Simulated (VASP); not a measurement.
# PbSe (Fm-3m) in VASP: dielectric tensor with r2SCAN

Aim: the dielectric tensor of PbSe with r2SCAN.

Everything below comes from runs of VASP 6.6.1. Logs are shortened: lines on timing, memory, paths and dates and some standing lists are left out, and cuts for length are marked.

## Step 1: The cell of the first run

Symmetry: Fm-3m, No. 225, cubic system. The conventional cell has a = 6.177 Å, b = 6.177 Å, c = 6.177 Å, α = 90.00°, β = 90.00°, γ = 90.00°. Within 4.1 Å of Pb (site symmetry m-3m) lie 6 Se at 3.09 Å. Within 4.1 Å of Se (site symmetry m-3m) lie 6 Pb at 3.09 Å.

## Step 2: Dielectric tensor, r2SCAN

Input file INCAR:

```
SYSTEM = PbSe
ALGO = Normal
EDIFF = 1E-8
ENCUT = 520
ISIF = 2
ISMEAR = 0
LASPH = .TRUE.
LCALCEPS = .TRUE.
LCHARG = .FALSE.
LMIXTAU = .TRUE.
LREAL = .FALSE.
LWAVE = .FALSE.
METAGGA = R2SCAN
NELM = 100
PREC = Accurate
SIGMA = 0.01
```

Input file KPOINTS:

```
k-points
0
G
  6 6 6
  0 0 0
```

Input file POSCAR:

```
PbSe
1.0
    0.0000000000      3.0887022193      3.0887022193
    3.0887022193      0.0000000000      3.0887022193
    3.0887022193      3.0887022193      0.0000000000
Pb Se
1 1
Direct
    0.0000000000      0.0000000000      0.0000000000
    0.5000000000      0.5000000000      0.5000000000
```

Potentials or basis: VASP PAW PBE potentials, release 64 (Pb_d, Se).

Run with:

```console
$ cat potpaw_PBE.64/Pb_d/POTCAR potpaw_PBE.64/Se/POTCAR > POTCAR
$ mpirun -np 1 vasp_std > vasp.out
```

OUTCAR:

```text
SYSTEM = PbSe
   EDIFF = 1E-8
   ENCUT = 520
   ISIF = 2
   ISMEAR = 0
   LASPH = .TRUE.
   LREAL = .FALSE.
   METAGGA = R2SCAN
   NELM = 100
   PREC = Accurate

 ion  position               nearest neighbor table
   1  0.000  0.000  0.000-   2 3.09   2 3.09   2 3.09   2 3.09   2 3.09   2 3.09
   2  0.500  0.500  0.500-   1 3.09   1 3.09   1 3.09   1 3.09   1 3.09   1 3.09

  LATTYP: Found a face centered cubic cell.
 ALAT       =     6.1774044386

  Lattice vectors:

 A1 = (   0.0000000000,   3.0887022193,   3.0887022193)
 A2 = (   3.0887022193,   0.0000000000,   3.0887022193)
 A3 = (   3.0887022193,   3.0887022193,   0.0000000000)

Analysis of symmetry for initial positions (statically):
=====================================================================
 Subroutine PRICEL returns:
 Original cell was already a primitive cell.

 Routine SETGRP: Setting up the symmetry group for a
 face centered cubic supercell.

 Subroutine GETGRP returns: Found 48 space group operations
 (whereof 48 operations were pure point group operations)
 out of a pool of 48 trial point group operations.

The static configuration has the point symmetry O_h .

Analysis of symmetry for dynamics (positions and initial velocities):
=====================================================================
 Subroutine PRICEL returns:
 Original cell was already a primitive cell.

 Routine SETGRP: Setting up the symmetry group for a
 face centered cubic supercell.

 Subroutine GETGRP returns: Found 48 space group operations
 (whereof 48 operations were pure point group operations)
 out of a pool of 48 trial point group operations.

The dynamic configuration has the point symmetry O_h .

 Subroutine INISYM returns: Found 48 space group operations
 (whereof 48 operations are pure point group operations),
 and found     1 'primitive' translations

----------------------------------------------------------------------------------------

                                     Primitive cell

  volume of cell :      58.9329

  direct lattice vectors                    reciprocal lattice vectors
     0.000000000  3.088702219  3.088702219    -0.161880286  0.161880286  0.161880286
     3.088702219  0.000000000  3.088702219     0.161880286 -0.161880286  0.161880286
     3.088702219  3.088702219  0.000000000     0.161880286  0.161880286 -0.161880286

  length of vectors
     4.368084569  4.368084569  4.368084569     0.280384881  0.280384881  0.280384881

  position of ions in fractional coordinates (direct lattice)
     0.000000000  0.000000000  0.000000000
     0.500000000  0.500000000  0.500000000

  ion indices of the primitive-cell ions
   primitive index   ion index
                 1           1
                 2           2

----------------------------------------------------------------------------------------

 KPOINTS: k-points

Automatic generation of k-mesh.
 Grid dimensions read from file:
 generate k-points for:    6    6    6

 Generating k-lattice:

  Cartesian coordinates                     Fractional coordinates (reciprocal lattice)
    -0.026980048  0.026980048  0.026980048     0.166666667  0.000000000  0.000000000
     0.026980048 -0.026980048  0.026980048     0.000000000  0.166666667  0.000000000
     0.026980048  0.026980048 -0.026980048     0.000000000  0.000000000  0.166666667

  Length of vectors
     0.046730813  0.046730813  0.046730813

  Shift w.r.t. Gamma in fractional coordinates (k-lattice)
     0.000000000  0.000000000  0.000000000

 Subroutine IBZKPT returns following result:
 ===========================================

 Found     16 irreducible k-points:

 Following reciprocal coordinates:
            Coordinates               Weight
  0.000000  0.000000  0.000000      1.000000
  0.166667  0.000000  0.000000      8.000000
  0.333333  0.000000  0.000000      8.000000
[... 27 lines left out ...]
   LSORBIT =      F    spin-orbit coupling
   LASPH  =      T    aspherical Exc in radial PAW
   ENCUT  =  520.0 eV  38.22 Ry    6.18 a.u.   8.12  8.12  8.12*2*pi/ulx,y,z
   NELM   =    100;   NELMIN=  2; NELMDL= -5     # of ELM steps
   EDIFF  = 0.1E-07   stopping-criterion for ELM
   LREAL  =      F    real-space projection
   EDIFFG = 0.1E-06   stopping-criterion for IOM
   NSW    =      0    number of steps for IOM
   IBRION =     -1    ionic relax: 0-MD 1-quasi-New 2-CG
   NFREE  =      0    steps in history (QN), initial steepest desc. (CG)
   ISIF   =      2    stress and relaxation
   ISYM   =      2    0-nonsym 1-usesym 2-fastsym
   POTIM  = 0.5000    time-step for ionic-motion
   TEBEG  =    0.0;   TEEND  =   0.0 temperature during run
   PSTRESS=    0.0 pullay stress
   NELECT =      20.0000    total number of electrons
   NUPDOWN=      -1.0000    fix difference up-down
   EMIN   =  10.00;   EMAX   =-10.00  energy-range for DOS
   EFERMI =   0.00;   METHOD = LEGACY
   ISMEAR =     0;   SIGMA  =   0.01  broadening in eV -4-tet -1-fermi 0-gaus
   EFERMI_NEDOS =   21; number of points for ismear=-14 and -15
   IALGO  =     38    algorithm
   IMIX   =      4    mixing-type and parameters
     AMIX     =   0.40;   BMIX     =  1.00
     AMIX_MAG =   1.60;   BMIX_MAG =  1.00
  volume/ion in A,a.u.               =      29.47       198.85
  Fermi-wavevector in a.u.,A,eV,Ry     =   1.141911  2.157898 17.741452  1.303960
  Thomas-Fermi vector in A             =   2.278610
   LORBIT       =      0    0 simple, 1 ext, 2 COOP (PROOUT), +10 PAW based schemes
   METAGGA = R2SCAN    functional components
   LHFCALC =     F    Hartree Fock is set to
   AEXX    =    0.0000 exact exchange contribution
   IVDW    =     0    specifies the selected vdW correction
   LEPSILON=     F    determine dielectric tensor
   LRPA    =     F    only Hartree local field effects (RPA)
   LRPA       =     F
 non-spin polarized calculation
 Gauss-broadening in eV      SIGMA  =   0.01
  energy-cutoff  :      520.00
  volume of cell :       58.93
 maximum number of plane-waves:      1600
   NGX = 17   NGY = 17   NGZ = 17

 Total electronic dipole moment: p[elc]=(    -0.00000    -0.00000    -0.00000 ) |e| Angst

 Total electronic dipole moment: p[elc]=(     0.00000    -0.00000     0.00000 ) |e| Angst

 number of electron      19.9999993 magnetization

 Free energy of the ion-electron system (eV)
  ---------------------------------------------------
  ext. energy  EPLUGINS =         0.00000000
  ---------------------------------------------------
  free energy    TOTEN  =       -71.94141227 eV

  energy without entropy =      -71.94141227  energy(sigma->0) =      -71.94141227

 E-fermi :   4.6123     XC(G=0):  -9.9336

 val. band max:        4.5554137606   @ k =   0.5000   0.0000   0.0000
 cond. band min:   10000.0000000000   @ k =   0.0000   0.0000   0.0000
 fundamental gap:   9995.4445862394
 Fermi energy:         4.6123464662

 k-point     1 :       0.0000    0.0000    0.0000
  band No.  band energies     occupation
      1     -12.8453      2.00000
      2     -12.8452      2.00000
      3     -12.8452      2.00000
      4     -12.8406      2.00000
      5     -12.8406      2.00000
      6      -9.3353      2.00000
      7      -1.8233      2.00000
      8       2.6782      2.00000
      9       2.6782      2.00000
     10       2.6782      2.00000
     11   10000.0000      0.00000
     12   10000.0000      0.00000
     13   10000.0000      0.00000
     14   10000.0000      0.00000
[... 377 lines left out ...]
      1     -12.8794      2.00000
      2     -12.8480      2.00000
      3     -12.8433      2.00000
      4     -12.8270      2.00000
      5     -12.8200      2.00000
      6      -8.6444      2.00000
      7      -3.2905      2.00000
      8       2.1877      2.00000
      9       2.2348      2.00000
     10       3.2405      2.00000
     11   10000.0000      0.00000
     12   10000.0000      0.00000
     13   10000.0000      0.00000
     14   10000.0000      0.00000

 [... further k-points ...]

------------------------ aborting loop because EDIFF is reached ----------------------------------------

            Ionic dipole moment: p[ion]=(   -18.53221   -18.53221   -18.53221 ) |e| Angst

 Total electronic dipole moment: p[elc]=(     0.00043     0.00043     0.05203 ) |e| Angst

 MACROSCOPIC STATIC DIELECTRIC TENSOR (including local field effects)
 ------------------------------------------------------
          16.976185    -0.000000     0.000000
           0.000000    16.976185     0.000000
          -0.000000    -0.000000    16.976185
 ------------------------------------------------------

 PIEZOELECTRIC TENSOR (including local field effects) (e Angst)
          XX          YY          ZZ          XY          YZ          ZX
  --------------------------------------------------------------------------------
  x     0.00000     0.00000     0.00000     0.00000     0.00000     0.00000
  y     0.00000     0.00000     0.00000     0.00000     0.00000     0.00000
  z     0.00000     0.00000     0.00000     0.00000     0.00000     0.00000

 PIEZOELECTRIC TENSOR (including local field effects) (C/m^2)
          XX          YY          ZZ          XY          YZ          ZX
  --------------------------------------------------------------------------------
  x     0.00000     0.00000     0.00000     0.00000     0.00000     0.00000
  y     0.00000     0.00000     0.00000     0.00000     0.00000     0.00000
  z     0.00000     0.00000     0.00000     0.00000     0.00000     0.00000

 BORN EFFECTIVE CHARGES (including local field effects) (in |e|, cummulative output)
 ---------------------------------------------------------------------------------
 ion    1
    1     4.68607     0.00000    -0.00000
    2     0.00000     4.68607     0.00000
    3    -0.00000     0.00000     4.68607
 ion    2
    1    -4.68607    -0.00000     0.00000
    2    -0.00000    -4.68607    -0.00000
    3     0.00000     0.00000    -4.68607

  FORCE on cell =-STRESS in cart. coord.  units (eV):
  Direction    XX          YY          ZZ          XY          YZ          ZX
  --------------------------------------------------------------------------------------
  -------------------------------------------------------------------------------------
  Total       -0.0048106     -0.0048106     -0.0048106      0.0000000      0.0000000     -0.0000000
  in kB       -0.1307830     -0.1307830     -0.1307830      0.0000000      0.0000000     -0.0000000
  external PRESSURE =      -0.1307830 kB  Pullay stress =       0.0000000 kB

 VOLUME and BASIS-vectors are now :
 -----------------------------------------------------------------------------
  energy-cutoff  :      520.00
  volume of cell :       58.93
      direct lattice vectors                 reciprocal lattice vectors
     0.000000000  3.088702219  3.088702219    -0.161880286  0.161880286  0.161880286
     3.088702219  0.000000000  3.088702219     0.161880286 -0.161880286  0.161880286
     3.088702219  3.088702219  0.000000000     0.161880286  0.161880286 -0.161880286

 POSITION                                       TOTAL-FORCE (eV/Angst)
 -----------------------------------------------------------------------------------
      0.00000      0.00000      0.00000         0.000000     -0.000000      0.000000
      3.08870      3.08870      3.08870        -0.000000      0.000000     -0.000000
 -----------------------------------------------------------------------------------
    total drift:                                0.000000     -0.000000     -0.000000

  FREE ENERGIE OF THE ION-ELECTRON SYSTEM (eV)
  ---------------------------------------------------
  free  energy   TOTEN  =       -71.9414122711 eV

  energy  without entropy=      -71.9414122711  energy(sigma->0) =      -71.94141227
```

Wall time 45 min (1 thread of Intel Xeon 6975P-C, shared host); peak memory 0.4 GiB.

Results:

* Band gap on the k mesh: 0.67 eV, direct
* Electronic dielectric tensor (diagonal): 16.98
* Born charges (mean of the diagonal): Pb +4.69; Se -4.69 e

Electronic dielectric tensor:
```
16.98  0.00  0.00
 0.00 16.98  0.00
 0.00  0.00 16.98
```

Born effective charge tensors (e):
atom 1, Pb
```
4.69 0.00 0.00
0.00 4.69 0.00
0.00 0.00 4.69
```
atom 2, Se
```
-4.69  0.00  0.00
 0.00 -4.69  0.00
 0.00  0.00 -4.69
```

Dipole moments of the cell (e·Å, modulo the quantum; the electronic one includes what the last applied field induces): ionic -18.532, -18.532, -18.532; electronic 0.000, 0.000, 0.052

Caveat: the gap is small at this level, so the dielectric constant is sensitive to it; the PAW data sets were made with another functional, which shifts forces and pressure a little; spin-orbit coupling is left out, which moves the levels of the heavy elements. A k mesh can miss the band edges.

Where the log of VASP gives a gap of about 10000 eV, its empty bands hold a placeholder energy. The results here don't use that gap.

Follow-up:

The output of the VASP run above holds a warning:

```
One or more components of EFIELD_PEAD are too large for comfort. In
all probability, you are too near to the onset of Zener tunneling.
Possible SOLUTIONS:
) Choose a smaller electric field.
) Use a less dense grid of k-points.
```

The finite field is too strong for this gap and k mesh. Near the onset of Zener tunnelling the polarised state is no longer stable, and the response needn't be linear. A weaker field also needs a tight EDIFF, as the signal shrinks with it.

The run was repeated with this line in the INCAR, all else as before:

```
EFIELD_PEAD = 0.002 0.002 0.002
```

The warning no longer appears.

|  | first run | second run |
| --- | --- | --- |
| electronic dielectric constant, mean of the diagonal | 16.98 | 16.82 |
| largest Born charge in size, mean of the diagonal (e) | 4.69 | 4.75 |

With the change the largest Born charge rises by 0.06 e. The weaker field's signal is nearer the noise of the electronic convergence, so the difference is a guide to the uncertainty rather than a correction.

Both runs used VASP 6.6.1, the later one in a build with local bug fixes that don't change this comparison. The second took 21 min on one core of an Intel Xeon 6975P-C, on a shared host.
